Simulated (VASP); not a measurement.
# Si2BiTe2 (I4/mmm) in VASP: notebook, part 2 of 2

VASP 6.6.1.

## Step 4: Relaxation of cell and atoms, PBE

Contents of INCAR:

```
PREC = Accurate ; ENCUT = 600
EDIFF = 1E-6 ; ISMEAR = 0
SIGMA = 0.1 ; LREAL = F
LASPH = T ; NELM = 80
ALGO = Normal ; ISIF = 3
LWAVE = F ; LCHARG = F
GGA = PE ; IBRION = 2
NSW = 90 ; EDIFFG = -0.04
```

Contents of KPOINTS:

```
Automatic mesh
0
Gamma
  4 4 4
```

Contents of POSCAR:

```
Si2BiTe2
1.0
   -3.2020856600      3.2020856600      3.1246298900
    3.2020856600     -3.2020856600      3.1246298900
    3.2020856600      3.2020856600     -3.1246298900
Si Bi Te
2 1 2
Direct
    0.1744772300      0.1744772300      0.0000000000
    0.8255227700      0.8255227700      0.0000000000
    0.5000000000      0.5000000000      0.0000000000
    0.5000000000      0.0000000000      0.5000000000
    0.0000000000      0.5000000000      0.5000000000
```

Potentials or basis: VASP PAW PBE potentials, release 64 (Si, Bi_d, Te).

Run with:

```bash
> cat potpaw_PBE.64/Si/POTCAR potpaw_PBE.64/Bi_d/POTCAR potpaw_PBE.64/Te/POTCAR > POTCAR
> mpirun -np 1 vasp_std > vasp.out
```

OUTCAR:

```text
PREC = Accurate
   ENCUT = 600
   EDIFF = 1E-6
   ISMEAR = 0
   LREAL = F
   LASPH = T
   NELM = 80
   ISIF = 3
   GGA = PE
   IBRION = 2
   NSW = 90
   EDIFFG = -0.04

 ion  position               nearest neighbor table
   1  0.174  0.174  0.000-   3 2.03   2 2.18   4 3.38   5 3.38   5 3.38   4 3.38
   2  0.826  0.826  0.000-   3 2.03   1 2.18   4 3.38   5 3.38   4 3.38   5 3.38
   3  0.500  0.500  0.000-   1 2.03   2 2.03   4 3.20   5 3.20   4 3.20   5 3.20
   4  0.500  0.000  0.500-   5 3.12   5 3.12   3 3.20   3 3.20   1 3.38   1 3.38   2 3.38   2 3.38

   5  0.000  0.500  0.500-   4 3.12   4 3.12   3 3.20   3 3.20   1 3.38   2 3.38   1 3.38   2 3.38

  LATTYP: Found a body centered tetragonal cell.
 ALAT       =     6.4041713200
 C/A-ratio  =     0.9758108376

  Lattice vectors:

 A1 = (  -3.2020856600,   3.2020856600,   3.1246298900)
 A2 = (   3.2020856600,  -3.2020856600,   3.1246298900)
 A3 = (   3.2020856600,   3.2020856600,  -3.1246298900)

Analysis of symmetry for initial positions (statically):
=====================================================================
 Subroutine PRICEL returns:
 Original cell was already a primitive cell.

 Routine SETGRP: Setting up the symmetry group for a
 body centered tetragonal supercell.

 Subroutine GETGRP returns: Found 16 space group operations
 (whereof 16 operations were pure point group operations)
 out of a pool of 16 trial point group operations.

The static configuration has the point symmetry D_4h.

Analysis of symmetry for dynamics (positions and initial velocities):
=====================================================================
 Subroutine PRICEL returns:
 Original cell was already a primitive cell.

 Routine SETGRP: Setting up the symmetry group for a
 body centered tetragonal supercell.

 Subroutine GETGRP returns: Found 16 space group operations
 (whereof 16 operations were pure point group operations)
 out of a pool of 16 trial point group operations.

The dynamic configuration has the point symmetry D_4h.

 Subroutine INISYM returns: Found 16 space group operations
 (whereof 16 operations are pure point group operations),
 and found     1 'primitive' translations

----------------------------------------------------------------------------------------

                                     Primitive cell

  volume of cell :     128.1517

  direct lattice vectors                    reciprocal lattice vectors
    -3.202085660  3.202085660  3.124629890     0.000000000  0.156148227  0.160018952
     3.202085660 -3.202085660  3.124629890     0.156148227  0.000000000  0.160018952
     3.202085660  3.202085660 -3.124629890     0.156148227  0.156148227  0.000000000

  length of vectors
     5.501819435  5.501819435  5.501819435     0.223580710  0.223580710  0.220826941

  position of ions in fractional coordinates (direct lattice)
     0.174477230  0.174477230  0.000000000
     0.825522770  0.825522770  0.000000000
     0.500000000  0.500000000  0.000000000
     0.500000000  0.000000000  0.500000000
     0.000000000  0.500000000  0.500000000

  ion indices of the primitive-cell ions
   primitive index   ion index
                 1           1
                 2           2
                 3           3
                 4           4
                 5           5

----------------------------------------------------------------------------------------

 KPOINTS: Automatic mesh
[... 46 lines left out ...]
 SYSTEM =  unknown system
   PREC   = accura    normal or accurate (medium, high low for compatibility)
   ISTART =      0    job   : 0-new  1-cont  2-samecut
   ICHARG =      2    charge: 1-file 2-atom 10-const
   ISPIN  =      1    spin polarized calculation?
   LNONCOLLINEAR =      F non collinear calculations
   LSORBIT =      F    spin-orbit coupling
   LASPH  =      T    aspherical Exc in radial PAW
   ENCUT  =  600.0 eV  44.10 Ry    6.64 a.u.  10.99 10.99 10.99*2*pi/ulx,y,z
   NELM   =     80;   NELMIN=  2; NELMDL= -5     # of ELM steps
   EDIFF  = 0.1E-05   stopping-criterion for ELM
   LREAL  =      F    real-space projection
   EDIFFG = -.4E-01   stopping-criterion for IOM
   NSW    =     90    number of steps for IOM
   IBRION =      2    ionic relax: 0-MD 1-quasi-New 2-CG
   NFREE  =      1    steps in history (QN), initial steepest desc. (CG)
   ISIF   =      3    stress and relaxation
   ISYM   =      2    0-nonsym 1-usesym 2-fastsym
   POTIM  = 0.5000    time-step for ionic-motion
   TEBEG  =    0.0;   TEEND  =   0.0 temperature during run
   PSTRESS=    0.0 pullay stress
   NELECT =      35.0000    total number of electrons
   NUPDOWN=      -1.0000    fix difference up-down
   EMIN   =  10.00;   EMAX   =-10.00  energy-range for DOS
   EFERMI =   0.00;   METHOD = LEGACY
   ISMEAR =     0;   SIGMA  =   0.10  broadening in eV -4-tet -1-fermi 0-gaus
   EFERMI_NEDOS =   21; number of points for ismear=-14 and -15
   IALGO  =     38    algorithm
   IMIX   =      4    mixing-type and parameters
     AMIX     =   0.40;   BMIX     =  1.00
     AMIX_MAG =   1.60;   BMIX_MAG =  1.00
  volume/ion in A,a.u.               =      25.63       172.96
  Fermi-wavevector in a.u.,A,eV,Ry     =   1.062159  2.007189 15.349832  1.128181
  Thomas-Fermi vector in A             =   2.197600
   LORBIT       =      0    0 simple, 1 ext, 2 COOP (PROOUT), +10 PAW based schemes
   GGA     = PE    functional components
   LHFCALC =     F    Hartree Fock is set to
   AEXX    =    0.0000 exact exchange contribution
   IVDW    =     0    specifies the selected vdW correction
   LEPSILON=     F    determine dielectric tensor
   LRPA    =     F    only Hartree local field effects (RPA)
 conjugate gradient relaxation of ions
 non-spin polarized calculation
 Gauss-broadening in eV      SIGMA  =   0.10
  energy-cutoff  :      600.00
  volume of cell :      128.15
 maximum number of plane-waves:      4306
 NGX is ok and might be reduce to    48
   NGX = 21   NGY = 21   NGZ = 21

--------------------------------------- Ionic step        1  -------------------------------------------

 number of electron      35.0000003 magnetization

 Free energy of the ion-electron system (eV)
  ---------------------------------------------------
  ext. energy  EPLUGINS =         0.00000000
  ---------------------------------------------------
  free energy    TOTEN  =       -11.13851137 eV

  energy without entropy =      -11.10807768  energy(sigma->0) =      -11.12329453

------------------------ aborting loop because EDIFF is reached ----------------------------------------

  FORCE on cell =-STRESS in cart. coord.  units (eV):
  Direction    XX          YY          ZZ          XY          YZ          ZX
  --------------------------------------------------------------------------------------
  -------------------------------------------------------------------------------------
  Total        2.5356742      2.5356742     57.6796689      0.0000000     -0.0000000     -0.0000000
  in kB       31.7014822     31.7014822    721.1222167      0.0000000     -0.0000000     -0.0000000
  external PRESSURE =     261.5083937 kB  Pullay stress =       0.0000000 kB
[... 98 lines left out ...]
  FREE ENERGIE OF THE ION-ELECTRON SYSTEM (eV)
  ---------------------------------------------------
  free  energy   TOTEN  =       -13.7410971692 eV

  energy  without entropy=      -13.7237725073  energy(sigma->0) =      -13.73243484

 E-fermi :   4.9155     XC(G=0):  -8.8782

 val. band max:        4.7630306321   @ k =   0.5000   0.5000   0.5000
 cond. band min:       4.9421498115   @ k =   0.5000   0.5000   0.0000
 fundamental gap:      0.1791191794
 Fermi energy:         4.9155344938

 k-point     1 :       0.0000    0.0000    0.0000
  band No.  band energies     occupation
      1     -18.3060      2.00000
      2     -18.2811      2.00000
      3     -18.2799      2.00000
      4     -18.2698      2.00000
      5     -18.2698      2.00000
      6      -7.7825      2.00000
[... 301 lines left out ...]
     20       6.5246      0.00000
     21       7.8801      0.00000

[... ionic steps 4 to 26 ...]

--------------------------------------- Ionic step       27  -------------------------------------------

 number of electron      35.0000003 magnetization

------------------------ aborting loop because EDIFF is reached ----------------------------------------
[... 73 lines left out ...]
--------------------------------------- Ionic step       29  -------------------------------------------

 number of electron      35.0000002 magnetization

 Free energy of the ion-electron system (eV)
  ---------------------------------------------------
  ext. energy  EPLUGINS =         0.00000000
  ---------------------------------------------------
  free energy    TOTEN  =       -18.70346088 eV

  energy without entropy =      -18.68946190  energy(sigma->0) =      -18.69646139

 E-fermi :   5.3448     XC(G=0):  -9.0547

 val. band max:        5.3172428044   @ k =   0.0000   0.0000   0.0000
 cond. band min:       5.4254405785   @ k =   0.5000   0.5000   0.0000
 fundamental gap:      0.1081977740
 Fermi energy:         5.3447804855

 k-point     1 :       0.0000    0.0000    0.0000
  band No.  band energies     occupation
      1     -17.8690      2.00000
      2     -17.8310      2.00000
      3     -17.8112      2.00000
      4     -17.8020      2.00000
      5     -17.8020      2.00000
      6      -7.6527      2.00000
[... 333 lines left out ...]
  FREE ENERGIE OF THE ION-ELECTRON SYSTEM (eV)
  ---------------------------------------------------
  free  energy   TOTEN  =       -18.7034608826 eV

  energy  without entropy=      -18.6894618951  energy(sigma->0) =      -18.69646139

 reached required accuracy - stopping structural energy minimisation
```

OSZICAR:

```text
N       E                     dE             d eps       ncg     rms          rms(c)
DAV:   1     0.289736962239E+03    0.28974E+03   -0.16716E+04   546   0.171E+03
DAV:   2     0.167037832750E+02   -0.27303E+03   -0.26603E+03   592   0.377E+02
DAV:   3    -0.106398355939E+02   -0.27344E+02   -0.26344E+02   690   0.120E+02
[... 306 lines left out ...]
DAV:   2    -0.187039536995E+02    0.18957E-02   -0.41643E-03   648   0.701E-01    0.113E-01
DAV:   3    -0.187034713024E+02    0.48240E-03   -0.15588E-03   698   0.388E-01    0.453E-02
DAV:   4    -0.187034621675E+02    0.91349E-05   -0.81587E-05   710   0.594E-02    0.430E-02
DAV:   5    -0.187034599225E+02    0.22450E-05   -0.15627E-05   784   0.286E-02    0.122E-02
DAV:   6    -0.187034608826E+02   -0.96009E-06   -0.20057E-06   323   0.138E-02
  29 F= -.18703461E+02 E0= -.18696461E+02  d E =-.705335E-03
```

Wall time 8.7 min (1 thread of Intel Xeon 6975P-C (Granite Rapids), shared host); peak memory 0.37 GiB.

Results:

```
Free energy                            : -18.7035 eV
Relaxed volume                         : 30.72 Å³/atom
Relaxed cell                           : a = 6.000 Å, b = 6.000 Å, c = 6.000 Å, α = 119.64°, β = 119.64°, γ = 90.63°
Space group after relaxing (to 0.05 Å) : I4/mmm (No. 139)
Energy gained by relaxing              : 1513.0 meV/atom
Ionic steps                            : 29
Pressure after relaxing                : 0.0 GPa
Largest force after relaxing           : 0.040 eV/Å
```

Forces on the atoms (eV/Å):
```
Si   0.000  0.000  0.040
Si   0.000  0.000 -0.040
Bi   0.000  0.000  0.000
Te   0.000  0.000  0.000
Te   0.000  0.000  0.000
```

Stress tensor (GPa, compression positive):
```
 0.07  0.00  0.00
 0.00  0.07  0.00
 0.00  0.00 -0.08
```

Step by step:
```
step  energy change (eV)  largest force (eV/Å)  pressure (GPa)  volume (Å³)
   1              0.0000               11.7486           26.15       128.15
   2             -0.3599               26.9540            5.97       209.35
   3             -2.6026               19.9634            3.65       195.37
   4             -4.0451                2.2949           -7.64       268.59
   5             -5.8278                0.1720           -4.64       232.95
   6             -5.8511                0.4886           -4.49       230.68
   7             -5.8645                1.3208           -4.13       225.95
   8             -5.8660                1.1723           -4.19       226.68
   9             -6.3705                1.3199           -3.04       208.74
  10             -6.7808                1.6116           -0.48       186.58
  11             -6.8032                1.7480            1.01       178.35
  12             -6.8051                1.7221            0.70       179.90
  13             -6.9047                0.4489            0.04       178.77
  14             -6.9123                0.0429           -0.15       178.32
  15             -6.9590                0.0573           -0.44       177.50
  16             -7.1311                0.0733           -1.36       174.81
  17             -7.4123                0.4787           -2.62       168.30
  18             -7.4227                0.5091           -2.63       166.46
  19             -7.4221                0.5014           -2.63       167.28
  20             -7.4463                0.4465           -2.46       165.50
  21             -7.4741                0.2898           -1.90       161.40
  22             -7.5004                0.2422           -1.66       160.26
  23             -7.5527                0.0973           -0.82       156.85
  24             -7.5300                0.0896            1.25       150.08
  25             -7.5641                0.0439           -0.22       154.56
  26             -7.5643                0.0399           -0.12       154.25
  27             -7.5642                0.0381           -0.08       154.11
  28             -7.5645                0.0387           -0.08       153.98
  29             -7.5649                0.0399            0.02       153.58
```

Final structure:
```
CELL_PARAMETERS angstrom
-3.01658 3.01658 4.21939
3.01658 -3.01658 4.21939
3.01658 3.01658 -4.21939
ATOMIC_POSITIONS crystal
Si 0.13471 0.13471 0.00000
Si 0.86529 0.86529 0.00000
Bi 0.50000 0.50000 0.00000
Te 0.50000 0.00000 0.50000
Te 0.00000 0.50000 0.50000
```

Caveat: the volume moved by over 15 % at a fixed basis, so the end points are rough; the bands computed are all filled at some k points, so no gap is given; spin-orbit coupling is left out, which moves the levels of the heavy elements.

## Step 5: Single point, PBE

This run uses another cell than the first one, of 30.66 Å³/atom, 1.196 times its volume.

Contents of INCAR:

```
PREC = Accurate
ENCUT = 520
EDIFF = 1E-6
ISMEAR = 0
SIGMA = 0.1
LREAL = False
LASPH = True
NELM = 100
ALGO = Normal
ISIF = 2
LWAVE = False
LCHARG = True
GGA = PE
LELF = True
LVHAR = True
NBANDS = 26
```

Contents of KPOINTS:

```
regular mesh
0
Gamma
  10 10 10
```

Contents of POSCAR:

```
Si2BiTe2
1.0
   -3.0286695397      3.0286695397      4.1780538877
    3.0286695397     -3.0286695397      4.1780538877
    3.0286695397      3.0286695397     -4.1780538877
Si Bi Te
2 1 2
Direct
    0.1352658060      0.1352658060      0.0000000000
    0.8647341940      0.8647341940      0.0000000000
    0.5000000000      0.5000000000      0.0000000000
    0.5000000000      0.0000000000      0.5000000000
    0.0000000000      0.5000000000      0.5000000000
```

Run with:

```bash
> cat potpaw_PBE.64/Si/POTCAR potpaw_PBE.64/Bi_d/POTCAR potpaw_PBE.64/Te/POTCAR > POTCAR
> mpirun -np 1 vasp_std > vasp.out
```

Run time: 6.2 min. Hardware: 1 thread of Intel Xeon Platinum 8259CL at 2.50GHz (Skylake/Cascade Lake), shared host; peak memory 0.6 GiB.

The run converged. Its results:

| Quantity | Value |
| --- | --- |
| Free energy | -18.6593 eV |
| Pressure | 0.0 GPa |
| Largest force | 0.008 eV/Å |

Forces on the atoms (eV/Å):
```
Si   0.000  0.000 -0.008
Si   0.000  0.000  0.008
Bi   0.000  0.000  0.000
Te   0.000  0.000  0.000
Te   0.000  0.000  0.000
```

Levels at points of the mesh, in eV from the Fermi level:
| k point | band 14 | band 15 | band 16 | band 17 | band 18 | band 19 | band 20 | band 21 |
| --- | --- | --- | --- | --- | --- | --- | --- | --- |
| (0.00, 0.00, 0.00) | -3.46 | -2.45 | -2.33 | -1.50 | -0.20 | -0.20 | 2.13 | 2.53 |
| (0.50, 0.00, 0.00) | -1.95 | -1.88 | -1.53 | -1.31 | 0.22 | 0.63 | 0.87 | 2.63 |
| (0.50, 0.50, 0.00) | -1.25 | -1.08 | -1.04 | -1.00 | -0.88 | -0.69 | -0.40 | -0.09 |
| (0.50, 0.50, 0.50) | -2.98 | -1.40 | -0.79 | -0.39 | 0.16 | 1.41 | 1.41 | 2.99 |

Caveat: spin-orbit coupling is left out, which moves the levels of the heavy elements.

## Step 6: The runs side by side

```csv
task,cell,k mesh,cutoff (eV),gap on the mesh (eV),pressure (GPa),largest force (eV/Å)
single point,"a = 5.502 Å, angles 108.8, 108.8, 110.8°, 5 atoms",4 × 4 × 4,520,none,26.1,11.75
single point,"a = 6.000 Å, angles 119.5, 119.5, 90.8°, 5 atoms",4 × 4 × 4,520,none,-0.1,0.01
relaxation of cell and atoms,"relaxed from a = 5.502 Å, angles 108.8, 108.8, 110.8°, 5 atoms",4 × 4 × 4,600,-,0.0,0.04
single point,"a = 5.983 Å, angles 119.2, 119.2, 91.4°, 5 atoms",10 × 10 × 10,520,none,0.0,0.01
```

Alike in all rows: level PBE; potentials or basis VASP PAW PBE potentials, release 64 (Si, Bi_d, Te); no spin polarisation; smearing gaussian 0.1 eV.

Caveats: some runs use coarse meshes; spin-orbit coupling is left out, which moves the levels of the heavy elements; forces of over 1 eV/Å act on the atoms, so gaps and moduli don't describe the material at rest (some runs); the volume moved by over 15 % at a fixed basis, so the end points are rough (some runs); the bands computed are all filled at some k points, so no gap is given (some runs).

Absolute energies hang on the potentials; compare differences alone.

A closer look at the VASP input:

There is a warning in the output of one of the VASP runs behind these results (Si2BiTe2, PBE, 4×4×4 mesh):

```
Your highest band is occupied at some k-points! Unless you are
performing a calculation for an insulator or semiconductor, without
unoccupied bands, you have included TOO FEW BANDS!! Please increase
the parameter NBANDS in file INCAR to ensure that the highest band
is unoccupied at all k-points. It is always recommended to include
a few unoccupied bands to accelerate the convergence of
molecular-dynamics runs (even for insulators or semiconductors),
since the presence of unoccupied bands improves wavefunction
prediction and helps to suppress 'band-crossings'.
```

With 21 bands the highest one wasn't always empty. A run without an empty band can't tell whether further states should be occupied, and if they should, its results are off.

So the calculation was run again with this line in the INCAR, all else as before:

```
NBANDS = 30
```

The warning no longer appears.

|  | first run | second run |
| --- | --- | --- |
| energy per atom, σ → 0 (eV) | -3.7393 | -3.7393 |
| relaxed volume per atom (Å³) | 30.72 | 30.74 |
| relaxed length of the first cell vector (Å) | 6.000 | 6.001 |

Here the values hardly move, which could only be known by checking.

Both runs used VASP 6.6.1, the later one in a build with local bug fixes. The second took 14 min on one core of an Intel Xeon 6975P-C, on a shared host.
